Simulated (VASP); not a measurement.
# WS2 (Tungstenite): GW quasiparticle gap, part 2 of 3

Wanted: how far GW moves the Kohn-Sham levels of WS2 (Tungstenite). The cell has space group P6_3/mmc. The start is a cell from a database of measured crystal structures.

VASP 6.6.1, plane waves and PAW; the level of theory is named at each step.

So far, gap on the k-mesh (eV): step 3 (empty bands) 0.977.

### 4. G0W0, ENCUTGW 80, bands in the sums 176

This step: G0W0 on PBE, no spin polarisation; plane waves and PAW (W_sv_GW, S_GW) (VASP 6.6.1).

One pass of GW corrects the levels to first order, with G and W from the starting orbitals.

File INCAR:

```
SYSTEM = WS2
PREC = Accurate
ENCUT = 340
ISMEAR = 0
SIGMA = 0.01
LREAL = .FALSE.
GGA = PE
NBANDS = 176
LASPH = .TRUE.
ALGO = EVGW0
NELMGW = 1
ENCUTGW = 80
NOMEGA = 48
PRECFOCK = Fast
NBANDSGW = 40
LWAVE = .FALSE.
LCHARG = .FALSE.
```

File POSCAR:

```
WS2
1.0
    3.1532000000      0.0000000000      0.0000000000
   -1.5766000000      2.7307513032      0.0000000000
    0.0000000000      0.0000000000     12.3230000000
W S
2 4
Direct
    0.3333333333      0.6666666667      0.2500000000
    0.6666666667      0.3333333333      0.7500000000
    0.3333333333      0.6666666667      0.6225000000
    0.6666666667      0.3333333333      0.1225000000
    0.3333333333      0.6666666667      0.8775000000
    0.6666666667      0.3333333333      0.3775000000
```

File KPOINTS:

```
Automatic mesh
0
Gamma
6 6 2
0 0 0
```

The projector-augmented-wave data sets are W_sv_GW and S_GW (PBE family, release 64).

Launch:

```
mpirun -np 8 vasp_std
```

The log of the run:

```text
[banner, memory and clock lines left out]
running    8 mpi-ranks, on    1 nodes
 distrk:  each k-point on    8 cores,    1 groups
 distr:  one band on    1 cores,    8 groups

 POSCAR found type information on POSCAR W S
 POSCAR found :  2 types and       6 ions
 [... a notice as in an earlier step ...]

|                                                                             |
|           W    W    AA    RRRRR   N    N  II  N    N   GGGG   !!!           |
|           W    W   A  A   R    R  NN   N  II  NN   N  G    G  !!!           |
|           W    W  A    A  R    R  N N  N  II  N N  N  G       !!!           |
|           W WW W  AAAAAA  RRRRR   N  N N  II  N  N N  G  GGG   !            |
|           WW  WW  A    A  R   R   N   NN  II  N   NN  G    G                |
|           W    W  A    A  R    R  N    N  II  N    N   GGGG   !!!           |
|                                                                             |
|     The default for ENCUTGWSOFT is different in this version of VASP.       |
|     please manually set ENCUTGWSOFT =80 in the INCAR file.                  |
|                                                                             |

 LDA part: xc-table for (Slater+PW92), standard interpolation
 found WAVECAR, reading the header
 POSCAR, INCAR and KPOINTS ok, starting setup
 FFT: planning ... GRIDC
 FFT: planning ... GRID_SOFT
 FFT: planning ... GRID
 reading WAVECAR
 the WAVECAR file was read successfully
 initial charge from wavefunction
 available memory per node:     90.88 GB, setting MAXMEM to     93061

 The Fermi energy was updated, please check that it is located mid-gap
 values below the HOMO (VB) or above the LUMO (CB) will cause erroneous energies
 E-fermi :   8.3715

 calculate exact exchange contribution
 the WAVEDER file was read successfully
|                                                                             |
|           W    W    AA    RRRRR   N    N  II  N    N   GGGG   !!!           |
|           W    W   A  A   R    R  NN   N  II  NN   N  G    G  !!!           |
|           W    W  A    A  R    R  N N  N  II  N N  N  G       !!!           |
|           W WW W  AAAAAA  RRRRR   N  N N  II  N  N N  G  GGG   !            |
|           WW  WW  A    A  R   R   N   NN  II  N   NN  G    G                |
|           W    W  A    A  R    R  N    N  II  N    N   GGGG   !!!           |
|                                                                             |
|     Automatic setting of frequency mesh for GW failed. Frequency mesh       |
|     properly not suitable for determining QP energies. Consider             |
|     increasing number of kpoints.                                           |
|                                                                             |

energies w=
    0.000    0.000    1.119    0.000    2.234    0.000    3.340    0.000
    4.433    0.000    5.511    0.000    6.570    0.000    7.610    0.000
    8.630    0.000    9.632    0.000   10.616    0.000   11.583    0.000
   12.537    0.000   13.480    0.000   14.415    0.000   15.345    0.000
   16.273    0.000   17.204    0.000   18.142    0.000   19.091    0.000
   20.057    0.000   21.044    0.000   22.058    0.000   23.107    0.000
   24.197    0.000   25.338    0.000   26.540    0.000   27.813    0.000
   29.173    0.000   30.638    0.000   32.225    0.000   33.963    0.000
   35.881    0.000   38.019    0.000   40.431    0.000   43.180    0.000
   46.358    0.000   50.085    0.000   54.529    0.000   59.934    0.000
   66.658    0.000   75.261    0.000   86.661    0.000  102.473    0.000
  125.830    0.000  163.720    0.000  235.535    0.000  422.592    0.000
 responsefunction array rank=     184
 LDA part: xc-table for (Slater+PW92), standard interpolation

 min. memory requirement per mpi rank    199.4 MB, per node   1595.4 MB

 allocating   6 responsefunctions rank=   184
 shmem allocating  48 responsefunctions rank=   184
 response function shared by NCSHMEM nodes    1
 Doing            6  frequencies on each core in blocks of           48
NQ=   1    0.0000    0.0000    0.0000,
|.........|.........|.........|.........|.........|.........|.........|.........
 performed        758000 updates of chi_q(r,r)
[... 23 lines left out ...]
 performed       8490000 updates of chi_q(r,r)
 total number of BLAS operations       1989.72 Gflops
NQ=   8    0.0000    0.0000    0.5000,
|.........|.........|.........|.........|.........|.........|.........|.........
 performed       9248000 updates of chi_q(r,r)
 total number of BLAS operations       2149.01 Gflops
NQ=   9    0.1667   -0.0000    0.5000,
|.........|.........|.........|.........|.........|.........|.........|.........
 performed      10654000 updates of chi_q(r,r)
 total number of BLAS operations       2497.53 Gflops
NQ=  10    0.3333   -0.0000    0.5000,
|.........|.........|.........|.........|.........|.........|.........|.........
 performed      12060000 updates of chi_q(r,r)
 total number of BLAS operations       2822.69 Gflops
NQ=  11    0.5000   -0.0000    0.5000,
|.........|.........|.........|.........|.........|.........|.........|.........
 performed      13100000 updates of chi_q(r,r)
 total number of BLAS operations       3092.34 Gflops
NQ=  12    0.1667    0.1667    0.5000,
|.........|.........|.........|.........|.........|.........|.........|.........
 performed      14506000 updates of chi_q(r,r)
 total number of BLAS operations       3417.50 Gflops
NQ=  13    0.3333    0.1667    0.5000,
|.........|.........|.........|.........|.........|.........|.........|.........
 performed      16081000 updates of chi_q(r,r)
 total number of BLAS operations       3781.72 Gflops
NQ=  14    0.3333    0.3333    0.5000,
|.........|.........|.........|.........|.........|.........|.........|.........
 performed      16980000 updates of chi_q(r,r)
 total number of BLAS operations       3984.83 Gflops
 resolving degeneracies of screened two electron integrals

 calculate QP shifts <psi_nk| G(iteration)W_0 |psi_nk>: iteration 1
 entering main loop
```

Elapsed: 6.2 min, on 8 MPI ranks of AMD EPYC 7R43, shared host; peak memory 1.8 GiB; 49 min of CPU time.

From OUTCAR (step 4):

```text
 Found     14 irreducible k-points:

   k-points           NKPTS =     14   k-points in BZ     NKDIM =     72   number of bands    NBANDS=    176

   NELECT =      52.0000    total number of electrons

 E-fermi :   8.3715

 QP shifts <psi_nk| G(iteration)W_0 |psi_nk>: iteration 1
 for sc-GW calculations column KS-energies equals QP-energies in previous step
 and V_xc(KS)=  KS-energies - (<T + V_ion + V_H > + <T+V_H+V_ion>^1  + <V_x>^1)
 k-point   1 :       0.0000    0.0000    0.0000
  band No.  KS-energies  QP-energies   sigma(KS)   V_xc(KS)     V^pw_x(r,r')   Z            occupation Imag(sigma)
    ...
     23       5.6940       5.6551     -15.2811     -15.2310     -17.1689       0.7764       2.0000       0.2766
     24       6.3695       6.1360     -14.0872     -13.7870     -16.3411       0.7778       2.0000       0.2960
     25       6.6579       6.6159     -14.1328     -14.0789     -15.3773       0.7791       2.0000       0.2295
     26       7.8831       8.0040     -15.0701     -15.2258     -15.9213       0.7765       2.0000       0.1540
     27      10.1917      11.0245     -13.8930     -14.9604     -10.3083       0.7801       0.0000      -0.3151
     28      10.1917      11.0245     -13.8930     -14.9604     -10.3083       0.7801       0.0000      -0.3151
     29      10.2022      11.0275     -13.8138     -14.8714     -10.2152       0.7804       0.0000      -0.3160
     30      10.2022      11.0275     -13.8138     -14.8714     -10.2152       0.7804       0.0000      -0.3160
    ...

 k-point   2 :       0.1667   -0.0000    0.0000
  band No.  KS-energies  QP-energies   sigma(KS)   V_xc(KS)     V^pw_x(r,r')   Z            occupation Imag(sigma)
    ...
     23       5.5590       5.3153     -14.0487     -13.7347     -16.3436       0.7763       2.0000       0.3171
     24       6.4205       6.2076     -14.0895     -13.8155     -16.3270       0.7768       2.0000       0.2907
     25       6.6225       6.6073     -14.4676     -14.4479     -15.8100       0.7773       2.0000       0.2360
     26       7.0429       7.0851     -14.7235     -14.7778     -15.9240       0.7763       2.0000       0.2059
     27       9.4514      10.1173     -13.4006     -14.2526     -10.0791       0.7816       0.0000      -0.2824
     28       9.8882      10.6357     -13.9350     -14.8972     -10.6011       0.7769       0.0000      -0.3036
     29      10.0485      10.8703     -13.8365     -14.8845     -10.1125       0.7841       0.0000      -0.3155
     30      10.1243      10.9047     -14.1319     -15.1386     -10.6762       0.7753       0.0000      -0.3261
    ...

 k-point   3 :       0.3333   -0.0000    0.0000
  band No.  KS-energies  QP-energies   sigma(KS)   V_xc(KS)     V^pw_x(r,r')   Z            occupation Imag(sigma)
    ...
     23       5.6177       5.4445     -14.5243     -14.3007     -16.8207       0.7746       2.0000       0.3165
     24       5.7454       5.5969     -14.6517     -14.4603     -16.8818       0.7757       2.0000       0.3060
     25       5.8441       5.7452     -14.0355     -13.9085     -15.6679       0.7796       2.0000       0.2866
     26       6.1334       6.0700     -14.3581     -14.2767     -15.9575       0.7787       2.0000       0.2704
     27       9.5440      10.2327     -13.6948     -14.5764     -10.1578       0.7812       0.0000      -0.3028
     28       9.8017      10.6160     -14.7629     -15.8136     -11.1462       0.7751       0.0000      -0.3254
     29       9.9654      10.7966     -14.8904     -15.9647     -11.2218       0.7737       0.0000      -0.3379
     30      10.3240      11.1198     -14.2870     -15.3109     -10.5418       0.7772       0.0000      -0.3570
    ...

[... 8 parts as in an earlier step ...]

[... 5 further parts left out ...]
```

This step gave:

```yaml
quasiparticle_gap_on_the_mesh: 1.458 eV
smallest_direct_quasiparticle_gap_on_the_mesh: 2.492 eV
gap_of_the_starting_orbitals_on_the_mesh: 0.9768 eV
```

GW takes the gap from 0.977 to 1.458 eV. Spin-orbit coupling is left out. The value holds for 176 bands, ENCUTGW = 80 eV and this mesh, and isn't shown to be converged in them. VASP warns that the automatic setting of its frequency mesh failed and advises more k points, so the value is in doubt.

### 5. Empty bands

This step: PBE, no spin polarisation; plane waves and PAW (W_sv_GW, S_GW) (VASP 6.6.1).

The empty bands are made again, for the run that follows.

File INCAR:

```
SYSTEM = WS2
PREC = Accurate
ENCUT = 340
ISMEAR = 0
SIGMA = 0.01
LREAL = .FALSE.
GGA = PE
NBANDS = 280
LASPH = .TRUE.
ALGO = Exact
NELM = 1
LWAVE = .TRUE.
LCHARG = .FALSE.
LOPTICS = .TRUE.
NEDOS = 1000
CSHIFT = 0.1
```

POSCAR is that of step 4.

KPOINTS is that of step 4.

Launch:

```
mpirun -np 8 vasp_std
```

The log of the run:

```text
[banner, memory and clock lines left out]
running    8 mpi-ranks, on    1 nodes
[...]
[... a notice as in an earlier step ...]

 LDA part: xc-table for (Slater+PW92), standard interpolation
 found WAVECAR, reading the header
  number of bands has changed, file:    32 present:   280
  trying to continue reading WAVECAR, but it might fail
 POSCAR, INCAR and KPOINTS ok, starting setup
[...]
reading WAVECAR
 random initialization beyond band           32
 the WAVECAR file was read successfully
 initial charge from wavefunction
 entering main loop
       N       E                     dE             d eps       ncg     rms          rms(c)
[... 1 cycle as in an earlier step ...]
   1 F= -.51273760E+02 E0= -.51273760E+02  d E =-.231870E-64
 writing wavefunctions
 optical routines
 imaginary and real dielectric function
 recalculating local potential from charge density
 direction            1
 direction            2
 direction            3
```

Run time: 26 s. Hardware: 8 MPI ranks; peak memory 1.9 GiB; 3.3 min of CPU time.

OUTCAR, selected parts (step 5):

```text
  Total        1.7867047      1.7867047      1.7979358      0.0000000      0.0000000     -0.0000000
  in kB       26.9782176     26.9782176     27.1477999      0.0000000      0.0000000     -0.0000000
  external PRESSURE =      27.0347450 kB  Pullay stress =       0.0000000 kB

 POSITION                                       TOTAL-FORCE (eV/Angst)
 -----------------------------------------------------------------------------------
     -0.00000      1.82050      3.08075         0.000000     -0.000000     -0.000000
      1.57660      0.91025      9.24225        -0.000000      0.000000     -0.000000
     -0.00000      1.82050      7.67107         0.000000     -0.000000     -0.140555
      1.57660      0.91025      1.50957        -0.000000      0.000000     -0.140555
     -0.00000      1.82050     10.81343         0.000000     -0.000000      0.140555
      1.57660      0.91025      4.65193        -0.000000      0.000000      0.140555
 -----------------------------------------------------------------------------------
    total drift:                               -0.000001      0.000000     -0.000000

[... 3 parts as in an earlier step ...]

[... 2 further parts left out ...]
[key lines of the parts left out:]
E-fermi :   8.0012
```

WAVECAR now holds 280 bands for 52 electrons.

### 6. G0W0, ENCUTGW 110, bands in the sums 280

This step: G0W0 on PBE, no spin polarisation; plane waves and PAW (W_sv_GW, S_GW) (VASP 6.6.1).

ENCUTGW rises to 110 eV and the bands with it, to about the number of plane waves under that cutoff.

File INCAR:

```
SYSTEM = WS2
PREC = Accurate
ENCUT = 340
ISMEAR = 0
SIGMA = 0.01
LREAL = .FALSE.
GGA = PE
NBANDS = 280
LASPH = .TRUE.
ALGO = EVGW0
NELMGW = 1
ENCUTGW = 110
NOMEGA = 48
PRECFOCK = Fast
NBANDSGW = 40
LWAVE = .FALSE.
LCHARG = .FALSE.
```

POSCAR is that of step 5.

KPOINTS is that of step 5.

Launch:

```
mpirun -np 8 vasp_std
```

The log of the run:

```text
[banner, memory and clock lines left out]
running    8 mpi-ranks, on    1 nodes
[...]
[... a notice as in an earlier step ...]

|                                                                             |
|           W    W    AA    RRRRR   N    N  II  N    N   GGGG   !!!           |
|           W    W   A  A   R    R  NN   N  II  NN   N  G    G  !!!           |
|           W    W  A    A  R    R  N N  N  II  N N  N  G       !!!           |
|           W WW W  AAAAAA  RRRRR   N  N N  II  N  N N  G  GGG   !            |
|           WW  WW  A    A  R   R   N   NN  II  N   NN  G    G                |
|           W    W  A    A  R    R  N    N  II  N    N   GGGG   !!!           |
|                                                                             |
|     The default for ENCUTGWSOFT is different in this version of VASP.       |
|     please manually set ENCUTGWSOFT =110 in the INCAR file.                 |
|                                                                             |

[...]
total number of BLAS operations      10954.62 Gflops
NQ=  10    0.3333   -0.0000    0.5000,
|.........|.........|.........|.........|.........|.........|.........|.........
 performed      19761000 updates of chi_q(r,r)
 total number of BLAS operations      12273.30 Gflops
NQ=  11    0.5000   -0.0000    0.5000,
|.........|.........|.........|.........|.........|.........|.........|.........
 performed      21473000 updates of chi_q(r,r)
 total number of BLAS operations      13409.68 Gflops
NQ=  12    0.1667    0.1667    0.5000,
|.........|.........|.........|.........|.........|.........|.........|.........
 performed      23767000 updates of chi_q(r,r)
 total number of BLAS operations      14788.06 Gflops
NQ=  13    0.3333    0.1667    0.5000,
|.........|.........|.........|.........|.........|.........|.........|.........
 performed      26330000 updates of chi_q(r,r)
 total number of BLAS operations      16305.49 Gflops
NQ=  14    0.3333    0.3333    0.5000,
|.........|.........|.........|.........|.........|.........|.........|.........
 performed      27818000 updates of chi_q(r,r)
 total number of BLAS operations      17252.51 Gflops
 resolving degeneracies of screened two electron integrals

 calculate QP shifts <psi_nk| G(iteration)W_0 |psi_nk>: iteration 1
 entering main loop
[key lines of the parts left out:]
E-fermi :   8.3715
```

The job ended after 9.7 min (8 MPI ranks; peak memory 2.5 GiB; 78 min of CPU time).

OUTCAR, selected parts (step 6):

```text
 QP shifts <psi_nk| G(iteration)W_0 |psi_nk>: iteration 1
 for sc-GW calculations column KS-energies equals QP-energies in previous step
 and V_xc(KS)=  KS-energies - (<T + V_ion + V_H > + <T+V_H+V_ion>^1  + <V_x>^1)
 k-point   1 :       0.0000    0.0000    0.0000
  band No.  KS-energies  QP-energies   sigma(KS)   V_xc(KS)     V^pw_x(r,r')   Z            occupation Imag(sigma)
    ...
     23       5.6940       5.4388     -15.5608     -15.2310     -17.1689       0.7740       2.0000       0.2701
     24       6.3695       5.9265     -14.3587     -13.7870     -16.3411       0.7749       2.0000       0.2908
     25       6.6579       6.4381     -14.3618     -14.0789     -15.3773       0.7769       2.0000       0.2243
     26       7.8831       7.7918     -15.3439     -15.2258     -15.9213       0.7736       2.0000       0.1472
     27      10.1917      10.8176     -14.1552     -14.9604     -10.3083       0.7773       0.0000      -0.3193
     28      10.1917      10.8176     -14.1552     -14.9604     -10.3083       0.7773       0.0000      -0.3193
     29      10.2022      10.8207     -14.0760     -14.8714     -10.2152       0.7776       0.0000      -0.3203
     30      10.2022      10.8207     -14.0760     -14.8714     -10.2152       0.7776       0.0000      -0.3203
    ...

[... 1 part as in an earlier step ...]

[... 2 further parts left out ...]
[key lines of the parts left out:]
E-fermi :   8.3715
```

The gap is now 1.494 eV, +37 meV against the GW run before. Spin-orbit coupling is left out. VASP warns that the automatic setting of its frequency mesh failed and advises more k points, so the value is in doubt.

### Rerun on a finer frequency grid

One thing was left open. The log of the run of step 4 says:

```text
|     Automatic setting of frequency mesh for GW failed. Frequency mesh       |
|     properly not suitable for determining QP energies. Consider             |
|     increasing number of kpoints.                                           |
```

NOMEGA = 48 has to cover frequencies up to 423 eV, and near 10 eV its points are 0.98 eV apart. Its first step, 1.12 eV, is too large beside a starting gap of 0.98 eV. The warning suggests more k points, but the grid itself can be refined on the same mesh. Unless CSHIFT is set, fewer frequencies also mean a wider broadening of the response, and a wide broadening shifts the quasiparticle levels.

The rerun takes more frequencies, sets the end of the grid's dense part (OMEGAMAX), and fixes CSHIFT so that grid and broadening can be tested one at a time. After a fresh ground state and empty bands, the GW step runs with these changes:

```diff
-NOMEGA = 48
+NOMEGA = 384
+MAXMEM = 1400
+OMEGAMAX = 30
+CSHIFT = 0.2
```

MAXMEM only caps each rank's memory. Started by `mpirun -np 16 vasp_std`, it gives these band edges in OUTCAR:

```text
 k-point   1 :       0.0000    0.0000    0.0000
  band No.  KS-energies  QP-energies   sigma(KS)   V_xc(KS)     V^pw_x(r,r')   Z            occupation Imag(sigma)
    ...
     26       7.8831       8.0441     -15.0150     -15.2258     -15.9213       0.7634       2.0000       0.0182
    ...
 k-point   5 :       0.1667    0.1667    0.0000
  band No.  KS-energies  QP-energies   sigma(KS)   V_xc(KS)     V^pw_x(r,r')   Z            occupation Imag(sigma)
    ...
     27       8.8599       9.3423     -13.2552     -13.8794      -9.9468       0.7727       0.0000      -0.0319
```

The series that tests it:

| run | NOMEGA | OMEGAMAX (eV) | CSHIFT (eV) | spacing near 10 eV (eV) | grid warning | gap (eV) | wall time |
| --- | --- | --- | --- | --- | --- | --- | --- |
| first run | 48 | default | default | 0.98 | yes | 1.458 | 6.2 min |
| the same again | 48 | default | default | 0.98 | yes | 1.458 | 2.9 min |
| test | 192 | 30 | 0.4 | 0.31 | no | 1.312 | 3.2 min |
| test | 192 | 30 | 0.2 | 0.31 | no | 1.302 | 3.1 min |
| rerun | 384 | 30 | 0.2 | 0.15 | no | 1.298 | 3.5 min |

Doubling the grid from 192 to 384 points moves the gap by 4 meV, and the warning is gone. Halving the broadening from 0.4 to 0.2 eV moves it by 10 meV. The rerun is thus converged in the frequency integration to about 0.02 eV. The first run was on 8 MPI ranks of AMD EPYC 7R43 (Zen 3), shared host. The new runs used another build of VASP 6.6.1, on 16 MPI ranks of AMD EPYC (Zen 4) in a virtual machine, shared host.

Each of these GW runs was repeated in this way:

| run | first gap (eV) | rerun (eV) | change (eV) | direct gap (eV) | NOMEGA | last doubling (eV) | wall time, on various hosts |
| --- | --- | --- | --- | --- | --- | --- | --- |
| G0W0 on PBE, 176 bands, ENCUTGW 80 eV (step 4) | 1.458 | 1.298 | -0.160 | 2.492 → 2.334 | 48 → 384 | -0.004 | 6.2 min (8 ranks) → 3.5 min (16 ranks) |
| G0W0 on PBE, 280 bands, ENCUTGW 110 eV (step 6) | 1.494 | 1.336 | -0.158 | 2.483 → 2.325 | 48 → 384 | -0.004 | 9.7 min (8 ranks) → 7.8 min (14 ranks) |

The coarse grids put every gap about 0.16 eV too high. The reruns' values replace them. Differences between these gaps change by up to 0.001 eV. Any other number above that rests on the quasiparticle levels is still that of the coarse grid. Convergence in the bands, the response cutoff and the k mesh is a separate matter, which this test doesn't settle.

(Continued in part 3 of 3.)

[Lines on the potential files, build, host, timing and source positions are cut from VASP's logs without a mark.]

[Logs are printed without paths, hosts, clocks, repeated set-up lines and the standing remarks that a program may print on its own settings, such as how far it seeks lower states.]

[Hosts, paths, dates, database ids (printed as entryN), source tags and the programs' standing remarks are cut or masked in the printed files.]

[Pressures printed for these runs are not shown converged in the cutoff: they can be off by several GPa and have the wrong sign.]

[In band tables of VASP the shares of atoms and orbitals are scaled to a sum of 1 inside the atoms' spheres.]
